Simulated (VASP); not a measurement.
# Quasiparticle energies of BaTiO3 in VASP, part 2 of 4

Wanted: how far GW moves the Kohn-Sham levels of BaTiO3. The cell has space group R3m. The start is a cell from a database of measured crystal structures.

VASP 6.6.1, plane waves and PAW; the level of theory is named at each step.

So far. Step 2 (Ground state): The cell has a gap of 2.79 eV on mesh and path. Spin-orbit coupling is left out, which can shift or reorder these edges. Forces of up to 0.14 eV/Å remain in these settings.

### Step 3. Empty bands

Level of this step: r2SCAN, no spin polarisation; plane waves and PAW (Ba_sv_GW, Ti_sv_GW, O_GW) (VASP).

ALGO = Exact makes the empty bands from the converged ground state in one step. LOPTICS writes the k-derivatives of the orbitals (WAVEDER), which give the long-wavelength limit of the screening.

INCAR

```
SYSTEM = BaTiO3
PREC = Accurate
ENCUT = 440
ISMEAR = 0
SIGMA = 0.01
LREAL = .FALSE.
METAGGA = R2SCAN
LASPH = .TRUE.
NBANDS = 112
ALGO = Exact
NELM = 1
LWAVE = .TRUE.
LCHARG = .FALSE.
LOPTICS = .TRUE.
NEDOS = 1000
CSHIFT = 0.1
```

POSCAR

```
BaTiO3
1.0
    2.8273666084      1.6323808724      2.3183934932
   -2.8273666084      1.6323808724      2.3183934932
    0.0000000000     -3.2647617449      2.3183934932
Ba Ti O
1 1 3
Direct
    0.0000000000      0.0000000000      0.0000000000
    0.4845000000      0.4845000000      0.4845000000
    0.5086000000      0.5086000000      0.0175000000
    0.0175000000      0.5086000000      0.5086000000
    0.5086000000      0.0175000000      0.5086000000
```

KPOINTS

```
Automatic mesh
0
Gamma
4 4 4
0 0 0
```

The projector-augmented-wave data sets are Ba_sv_GW, Ti_sv_GW and O_GW (PBE family, release 64).

Run with:

```bash
$ mpirun -np 8 vasp_std
```

What it wrote:

```text
[banner, memory and clock lines left out]
running    8 mpi-ranks, on    1 nodes
 distrk:  each k-point on    8 cores,    1 groups
 distr:  one band on    1 cores,    8 groups

 POSCAR found type information on POSCAR BaTiO
 POSCAR found :  3 types and       5 ions
 [... a notice as in an earlier step ...]

 [... a notice as in an earlier step ...]

 LDA part: xc-table for (None), standard interpolation
 found WAVECAR, reading the header
  number of bands has changed, file:    26 present:   112
  trying to continue reading WAVECAR, but it might fail
 POSCAR, INCAR and KPOINTS ok, starting setup
 FFT: planning ... GRIDC
 FFT: planning ... GRID_SOFT
 FFT: planning ... GRID
 reading WAVECAR
 random initialization beyond band           26
 the WAVECAR file was read successfully
 initial charge from wavefunction
 entering main loop
       N       E                     dE             d eps       ncg     rms          rms(c)
DIA:   1    -0.780727867510E+02   -0.78073E+02    0.00000E+00     0   0.000E+00
   1 F= -.78072787E+02 E0= -.78072787E+02  d E =-.682178E-16
 writing wavefunctions
 optical routines
 imaginary and real dielectric function
 direction            1
 direction            2
 direction            3
```

Elapsed: 29 s, on 8 MPI ranks of AMD EPYC 7R43, shared host; peak memory 1.6 GiB; 3.7 min of CPU time.

From OUTCAR (step 3):

```text
The static configuration has the point symmetry C_3v.

 Found     13 irreducible k-points:

   k-points           NKPTS =     13   k-points in BZ     NKDIM =     13   number of bands    NBANDS=    112

   NELECT =      40.0000    total number of electrons

 E-fermi :   5.0748

 k-point     1 :       0.0000    0.0000    0.0000
  band No.  band energies     occupation
    ...
     16       3.6776      2.00000
     17       3.9069      2.00000
     18       4.5326      2.00000
     19       4.6469      2.00000
     20       4.6469      2.00000
     21       7.8128      0.00000
     22       7.8128      0.00000
     23       7.9493      0.00000
     24       9.8794      0.00000
     25       9.8794      0.00000
    ...

 k-point     2 :       0.2500    0.0000    0.0000
  band No.  band energies     occupation
    ...
     16       3.2828      2.00000
     17       3.6057      2.00000
     18       3.8227      2.00000
     19       4.3869      2.00000
     20       4.4064      2.00000
     21       7.8941      0.00000
     22       8.4838      0.00000
     23       8.5730      0.00000
     24       9.8721      0.00000
     25      10.9895      0.00000
    ...

  Total       -0.5093995     -0.5093995     -0.5243393      0.0000000      0.0000000      0.0000000
  in kB      -12.7123871    -12.7123871    -13.0852194      0.0000000      0.0000000      0.0000000
  external PRESSURE =     -12.8366645 kB  Pullay stress =       0.0000000 kB

 POSITION                                       TOTAL-FORCE (eV/Angst)
 -----------------------------------------------------------------------------------
      0.00000      0.00000      0.00000         0.000000      0.000000     -0.138675
      0.00000     -0.00000      3.36978         0.000000     -0.000000      0.034334
      0.00000      1.60332      2.39884         0.000000      0.032557      0.034780
     -1.38852     -0.80166      2.39884        -0.028195     -0.016278      0.034780
      1.38852     -0.80166      2.39884         0.028195     -0.016278      0.034780
 -----------------------------------------------------------------------------------
    total drift:                                0.000000     -0.000001      0.000754

  FREE ENERGIE OF THE ION-ELECTRON SYSTEM (eV)
  ---------------------------------------------------
  free  energy   TOTEN  =       -78.0727867510 eV

  energy  without entropy=      -78.0727867510  energy(sigma->0) =      -78.07278675

 plasma frequency squared (from intraband transitions) (eV^2)
  --------------------------------------------------------------------------------------
       0.000       0.000       0.000
       0.000       0.000      -0.000
       0.000      -0.000       0.000

[... 7 parts as in an earlier step ...]

[... 5 further parts left out ...]
```

The gap is read on the k-mesh alone, so it is an upper bound where the band edges lie off the mesh, and a coarse mesh can show a gap where there is none.

A gap read on the k-mesh alone can miss the band edges.

This step gave:

```yaml
gap_on_the_k_mesh: 2.791 eV
least_direct_gap_on_the_k_mesh: 3.166 eV
```

WAVECAR now holds 112 bands for 40 electrons. Its independent-particle dielectric tensor has xx, yy, zz = 5.6, 5.6, 5.3 on this mesh. It isn't tested for convergence in mesh or bands and lacks local fields, and at a small direct gap a coarse mesh makes it too large, which overscreens the GW step.

### Step 4. G0W0, ENCUTGW 80, bands in the sums 112

This step: G0W0 on r2SCAN, no spin polarisation; plane waves and PAW (Ba_sv_GW, Ti_sv_GW, O_GW) (VASP 6.6.1).

G0W0 keeps orbitals and screening fixed and shifts each of the lowest NBANDSGW levels once.

INCAR

```
SYSTEM = BaTiO3
PREC = Accurate
ENCUT = 440
ISMEAR = 0
SIGMA = 0.01
LREAL = .FALSE.
METAGGA = R2SCAN
LASPH = .TRUE.
NBANDS = 112
ALGO = EVGW0
NELMGW = 1
ENCUTGW = 80
NOMEGA = 48
PRECFOCK = Fast
NBANDSGW = 32
LWAVE = .FALSE.
LCHARG = .FALSE.
```

POSCAR is that of step 3.

KPOINTS is that of step 3.

Run with:

```bash
$ mpirun -np 8 vasp_std
```

What it wrote:

```text
[banner, memory and clock lines left out]
running    8 mpi-ranks, on    1 nodes
 distrk:  each k-point on    8 cores,    1 groups
 distr:  one band on    1 cores,    8 groups

 POSCAR found type information on POSCAR BaTiO
 POSCAR found :  3 types and       5 ions
 [... a notice as in an earlier step ...]

 [... a notice as in an earlier step ...]

|                                                                             |
|           W    W    AA    RRRRR   N    N  II  N    N   GGGG   !!!           |
|           W    W   A  A   R    R  NN   N  II  NN   N  G    G  !!!           |
|           W    W  A    A  R    R  N N  N  II  N N  N  G       !!!           |
|           W WW W  AAAAAA  RRRRR   N  N N  II  N  N N  G  GGG   !            |
|           WW  WW  A    A  R   R   N   NN  II  N   NN  G    G                |
|           W    W  A    A  R    R  N    N  II  N    N   GGGG   !!!           |
|                                                                             |
|     The default for ENCUTGWSOFT is different in this version of VASP.       |
|     please manually set ENCUTGWSOFT =80 in the INCAR file.                  |
|                                                                             |

 LDA part: xc-table for (None), standard interpolation
 found WAVECAR, reading the header
 POSCAR, INCAR and KPOINTS ok, starting setup
 FFT: planning ... GRIDC
 FFT: planning ... GRID_SOFT
 FFT: planning ... GRID
 reading WAVECAR
 the WAVECAR file was read successfully
 initial charge from wavefunction
 available memory per node:     91.94 GB, setting MAXMEM to     94143

 The Fermi energy was updated, please check that it is located mid-gap
 values below the HOMO (VB) or above the LUMO (CB) will cause erroneous energies
 E-fermi :   6.4174

 calculate exact exchange contribution
 the WAVEDER file was read successfully
energies w=
    0.000    0.000    1.166    0.000    2.327    0.000    3.479    0.000
    4.618    0.000    5.740    0.000    6.843    0.000    7.927    0.000
    8.990    0.000   10.034    0.000   11.059    0.000   12.067    0.000
   13.061    0.000   14.043    0.000   15.017    0.000   15.985    0.000
   16.952    0.000   17.922    0.000   18.899    0.000   19.887    0.000
   20.891    0.000   21.918    0.000   22.973    0.000   24.063    0.000
   25.197    0.000   26.382    0.000   27.630    0.000   28.952    0.000
   30.363    0.000   31.881    0.000   33.526    0.000   35.325    0.000
   37.308    0.000   39.519    0.000   42.008    0.000   44.843    0.000
   48.116    0.000   51.948    0.000   56.510    0.000   62.046    0.000
   68.917    0.000   77.681    0.000   89.246    0.000  105.203    0.000
  128.598    0.000  166.112    0.000  235.771    0.000  408.839    0.000
 responsefunction array rank=     112
 LDA part: xc-table for (None), standard interpolation

 min. memory requirement per mpi rank    175.3 MB, per node   1402.4 MB

 allocating   6 responsefunctions rank=   112
 shmem allocating  48 responsefunctions rank=   112
 response function shared by NCSHMEM nodes    1
 Doing            6  frequencies on each core in blocks of           48
NQ=   1    0.0000    0.0000    0.0000,
|.........|.........|.........|.........|.........|.........|.........|.........
 performed        328000 updates of chi_q(r,r)
 total number of BLAS operations         22.74 Gflops
NQ=   2    0.2500    0.0000    0.0000,
|.........|.........|.........|.........|.........|.........|.........|.........
 performed        900000 updates of chi_q(r,r)
 total number of BLAS operations         67.63 Gflops
NQ=   3    0.5000    0.0000    0.0000,
|.........|.........|.........|.........|.........|.........|.........|.........
 performed       1350000 updates of chi_q(r,r)
 total number of BLAS operations        111.24 Gflops
NQ=   4    0.2500    0.2500    0.0000,
|.........|.........|.........|.........|.........|.........|.........|.........
 performed       1922000 updates of chi_q(r,r)
 total number of BLAS operations        155.22 Gflops
NQ=   5    0.5000    0.2500    0.0000,
|.........|.........|.........|.........|.........|.........|.........|.........
 performed       2616000 updates of chi_q(r,r)
 total number of BLAS operations        215.29 Gflops
NQ=   6   -0.2500    0.2500    0.0000,
|.........|.........|.........|.........|.........|.........|.........|.........
 performed       3238000 updates of chi_q(r,r)
 total number of BLAS operations        263.13 Gflops
NQ=   7    0.5000    0.5000    0.0000,
|.........|.........|.........|.........|.........|.........|.........|.........
 performed       3688000 updates of chi_q(r,r)
 total number of BLAS operations        308.34 Gflops
NQ=   8    0.2500    0.2500    0.2500,
|.........|.........|.........|.........|.........|.........|.........|.........
 performed       4066000 updates of chi_q(r,r)
 total number of BLAS operations        341.76 Gflops
NQ=   9    0.5000    0.2500    0.2500,
|.........|.........|.........|.........|.........|.........|.........|.........
 performed       4638000 updates of chi_q(r,r)
 total number of BLAS operations        399.20 Gflops
NQ=  10   -0.2500    0.2500    0.2500,
|.........|.........|.........|.........|.........|.........|.........|.........
 performed       5210000 updates of chi_q(r,r)
 total number of BLAS operations        449.69 Gflops
NQ=  11    0.5000    0.5000    0.2500,
|.........|.........|.........|.........|.........|.........|.........|.........
 performed       5782000 updates of chi_q(r,r)
 total number of BLAS operations        499.22 Gflops
NQ=  12   -0.2500    0.5000    0.2500,
|.........|.........|.........|.........|.........|.........|.........|.........
 performed       6433000 updates of chi_q(r,r)
 total number of BLAS operations        564.58 Gflops
NQ=  13    0.5000    0.5000    0.5000,
|.........|.........|.........|.........|.........|.........|.........|.........
 performed       6761000 updates of chi_q(r,r)
 total number of BLAS operations        584.94 Gflops
 resolving degeneracies of screened two electron integrals

 calculate QP shifts <psi_nk| G(iteration)W_0 |psi_nk>: iteration 1
 entering main loop
```

Run time: 2.5 min. Hardware: 8 MPI ranks; peak memory 1.5 GiB; 20 min of CPU time.

From OUTCAR (step 4):

```text
The static configuration has the point symmetry C_3v.

 Found     13 irreducible k-points:

   k-points           NKPTS =     13   k-points in BZ     NKDIM =     64   number of bands    NBANDS=    112

   NELECT =      40.0000    total number of electrons

 E-fermi :   6.4174

 QP shifts <psi_nk| G(iteration)W_0 |psi_nk>: iteration 1
 for sc-GW calculations column KS-energies equals QP-energies in previous step
 and V_xc(KS)=  KS-energies - (<T + V_ion + V_H > + <T+V_H+V_ion>^1  + <V_x>^1)
 k-point   1 :       0.0000    0.0000    0.0000
  band No.  KS-energies  QP-energies   sigma(KS)   V_xc(KS)     V^pw_x(r,r')   Z            occupation Imag(sigma)
    ...
     17       3.9069       3.8656     -19.0774     -19.0216     -23.8976       0.7405       2.0000       0.4183
     18       4.5326       4.6405     -19.8120     -19.9553     -23.9636       0.7525       2.0000       0.3319
     19       4.6469       4.7801     -20.1493     -20.3261     -24.5565       0.7538       2.0000       0.3395
     20       4.6469       4.7801     -20.1493     -20.3261     -24.5565       0.7538       2.0000       0.3395
     21       7.8128       9.4367     -16.0884     -18.2501     -11.0040       0.7512       0.0000      -0.3484
     22       7.8128       9.4367     -16.0884     -18.2501     -11.0040       0.7512       0.0000      -0.3484
     23       7.9493       9.5658     -16.3289     -18.4840     -11.3989       0.7501       0.0000      -0.3475
     24       9.8794      11.8895     -18.4986     -21.2106     -13.3175       0.7412       0.0000      -0.3758
    ...

 k-point   2 :       0.2500    0.0000    0.0000
  band No.  KS-energies  QP-energies   sigma(KS)   V_xc(KS)     V^pw_x(r,r')   Z            occupation Imag(sigma)
    ...
     17       3.6057       3.5148     -18.4843     -18.3619     -23.1540       0.7423       2.0000       0.4296
     18       3.8227       3.7842     -19.1330     -19.0813     -23.7590       0.7448       2.0000       0.4079
     19       4.3869       4.4791     -19.8218     -19.9445     -24.1366       0.7518       2.0000       0.3439
     20       4.4064       4.5157     -20.0902     -20.2356     -24.5816       0.7521       2.0000       0.3512
     21       7.8941       9.5345     -16.2802     -18.4716     -11.1621       0.7485       0.0000      -0.3554
     22       8.4838      10.2015     -17.0093     -19.3373     -11.7517       0.7378       0.0000      -0.3928
     23       8.5730      10.2888     -17.0036     -19.3375     -11.7590       0.7351       0.0000      -0.3955
     24       9.8721      11.8817     -18.4861     -21.1961     -13.2884       0.7415       0.0000      -0.3776
    ...

 k-point   3 :       0.5000    0.0000    0.0000
  band No.  KS-energies  QP-energies   sigma(KS)   V_xc(KS)     V^pw_x(r,r')   Z            occupation Imag(sigma)
    ...
     17       3.3747       3.2591     -18.2024     -18.0471     -22.7147       0.7445       2.0000       0.4341
     18       3.4327       3.3250     -18.4927     -18.3479     -23.0942       0.7436       2.0000       0.4375
     19       4.0732       4.1442     -19.8793     -19.9739     -24.2910       0.7501       2.0000       0.3580
     20       4.1877       4.2763     -20.1318     -20.2499     -24.7561       0.7502       2.0000       0.3638
     21       7.9575       9.6281     -16.4385     -18.6780     -11.2113       0.7460       0.0000      -0.3664
     22       9.1932      11.0060     -17.8298     -20.3356     -12.2403       0.7235       0.0000      -0.4654
     23       9.2935      11.1184     -17.8681     -20.3940     -12.2590       0.7225       0.0000      -0.4701
     24       9.8441      11.8525     -18.4457     -21.1485     -13.2476       0.7431       0.0000      -0.3757
    ...

[... 7 parts as in an earlier step ...]

[... 5 further parts left out ...]
```

Numbers from this step:

```yaml
quasiparticle_gap_on_the_mesh: 4.324 eV
smallest_direct_quasiparticle_gap_on_the_mesh: 4.657 eV
gap_of_the_starting_orbitals_on_the_mesh: 2.791 eV
```

GW takes the gap from 2.791 to 4.324 eV. Spin-orbit coupling is left out. The value holds for 112 bands, ENCUTGW = 80 eV and this mesh, and isn't shown to be converged in them.

### Step 5. Empty bands

This step: r2SCAN, no spin polarisation; plane waves and PAW (Ba_sv_GW, Ti_sv_GW, O_GW) (VASP 6.6.1).

The empty bands are made again, for the run that follows.

INCAR

```
SYSTEM = BaTiO3
PREC = Accurate
ENCUT = 440
ISMEAR = 0
SIGMA = 0.01
LREAL = .FALSE.
METAGGA = R2SCAN
LASPH = .TRUE.
NBANDS = 176
ALGO = Exact
NELM = 1
LWAVE = .TRUE.
LCHARG = .FALSE.
LOPTICS = .TRUE.
NEDOS = 1000
CSHIFT = 0.1
```

POSCAR is that of step 4.

KPOINTS is that of step 4.

Run with:

```bash
$ mpirun -np 8 vasp_std
```

What it wrote:

```text
[banner, memory and clock lines left out]
running    8 mpi-ranks, on    1 nodes
[...]
[... a notice as in an earlier step ...]

 [... a notice as in an earlier step ...]

 LDA part: xc-table for (None), standard interpolation
 found WAVECAR, reading the header
  number of bands has changed, file:    26 present:   176
  trying to continue reading WAVECAR, but it might fail
 POSCAR, INCAR and KPOINTS ok, starting setup
[...]
reading WAVECAR
 random initialization beyond band           26
 the WAVECAR file was read successfully
 initial charge from wavefunction
 entering main loop
       N       E                     dE             d eps       ncg     rms          rms(c)
[... 1 cycle as in an earlier step ...]
   1 F= -.78072787E+02 E0= -.78072787E+02  d E =-.242649-102
 writing wavefunctions
 optical routines
 imaginary and real dielectric function
 direction            1
 direction            2
 direction            3
```

The job ended after 29 s (8 MPI ranks; peak memory 1.6 GiB).

From OUTCAR (step 5):

```text
  Total       -0.5093995     -0.5093995     -0.5243393      0.0000000      0.0000000      0.0000000
  in kB      -12.7123872    -12.7123872    -13.0852194      0.0000000      0.0000000      0.0000000
  external PRESSURE =     -12.8366646 kB  Pullay stress =       0.0000000 kB

 POSITION                                       TOTAL-FORCE (eV/Angst)
 -----------------------------------------------------------------------------------
      0.00000      0.00000      0.00000        -0.000000      0.000000     -0.138675
      0.00000     -0.00000      3.36978        -0.000000     -0.000000      0.034334
      0.00000      1.60332      2.39884        -0.000000      0.032557      0.034780
     -1.38852     -0.80166      2.39884        -0.028195     -0.016278      0.034780
      1.38852     -0.80166      2.39884         0.028195     -0.016278      0.034780
 -----------------------------------------------------------------------------------
    total drift:                                0.000000     -0.000001      0.000754

[... 3 parts as in an earlier step ...]

[... 2 further parts left out ...]
[key lines of the parts left out:]
E-fermi :   5.1726
```

WAVECAR now holds 176 bands for 40 electrons.

### Rerun on a finer frequency grid

The frequency grid of the run of step 4 drew no warning, which doesn't mean that it is fine enough. The input set NOMEGA = 48 and nothing else about the grid, which reaches 409 eV with a spacing of 1.04 eV near 10 eV. Unless CSHIFT is set, fewer frequencies also mean a wider broadening of the response, and a wide broadening shifts the quasiparticle levels.

The rerun takes more frequencies, sets the end of the grid's dense part (OMEGAMAX), and fixes CSHIFT so that grid and broadening can be tested one at a time. After a fresh ground state and empty bands, the GW step runs with these changes:

```diff
-NOMEGA = 48
+NOMEGA = 384
+MAXMEM = 1400
+OMEGAMAX = 30
+CSHIFT = 0.2
```

MAXMEM only caps each rank's memory. One finer run alone wouldn't show convergence, so it is part of a series:

| run | NOMEGA | OMEGAMAX (eV) | CSHIFT (eV) | spacing near 10 eV (eV) | gap (eV) | wall time |
| --- | --- | --- | --- | --- | --- | --- |
| first run | 48 | default | default | 1.04 | 4.324 | 2.5 min |
| the same again | 48 | default | default | 1.04 | 4.323 | 5.3 min |
| test | 192 | 30 | 0.4 | 0.31 | 4.163 | 5.6 min |
| test | 192 | 30 | 0.2 | 0.31 | 4.147 | 5.7 min |
| rerun | 384 | 30 | 0.2 | 0.15 | 4.142 | 6 min |

Doubling the grid from 192 to 384 points moves the gap by 5 meV. Halving the broadening from 0.4 to 0.2 eV moves it by 15 meV. The rerun is thus converged in the frequency integration to about 0.02 eV. Differences are taken before rounding. The first run was on 8 MPI ranks of AMD EPYC 7R43 (Zen 3), shared host. The new runs used another build of VASP 6.6.1, on 8 MPI ranks of AMD EPYC (Zen 3) in a virtual machine, shared host.

The quasiparticle gap on this mesh is 4.14 eV, not 4.32 eV: the first grid put it 0.18 eV (4 %) too high. The GW correction to the starting gap is +1.35 eV in place of +1.53 eV. The smallest direct gap goes from 4.66 to 4.48 eV. Anything else that rests on VASP's first quasiparticle levels still carries the first grid's error. The reruns keep the bands, response cutoff and k mesh of the first, so they say nothing about convergence in those.

[end of part 2 of 4]

[Lines on the potential files, build, host, timing and source positions are cut from VASP's logs without a mark.]

[Logs are printed without paths, hosts, clocks, repeated set-up lines and the standing remarks that a program may print on its own settings, such as how far it seeks lower states.]

[Hosts, paths, dates, database ids (printed as entryN), source tags and the programs' standing remarks are cut or masked in the printed files.]

[Pressures printed for these runs are not shown converged in the cutoff: they can be off by several GPa and have the wrong sign.]

[In band tables of VASP the shares of atoms and orbitals are scaled to a sum of 1 inside the atoms' spheres.]
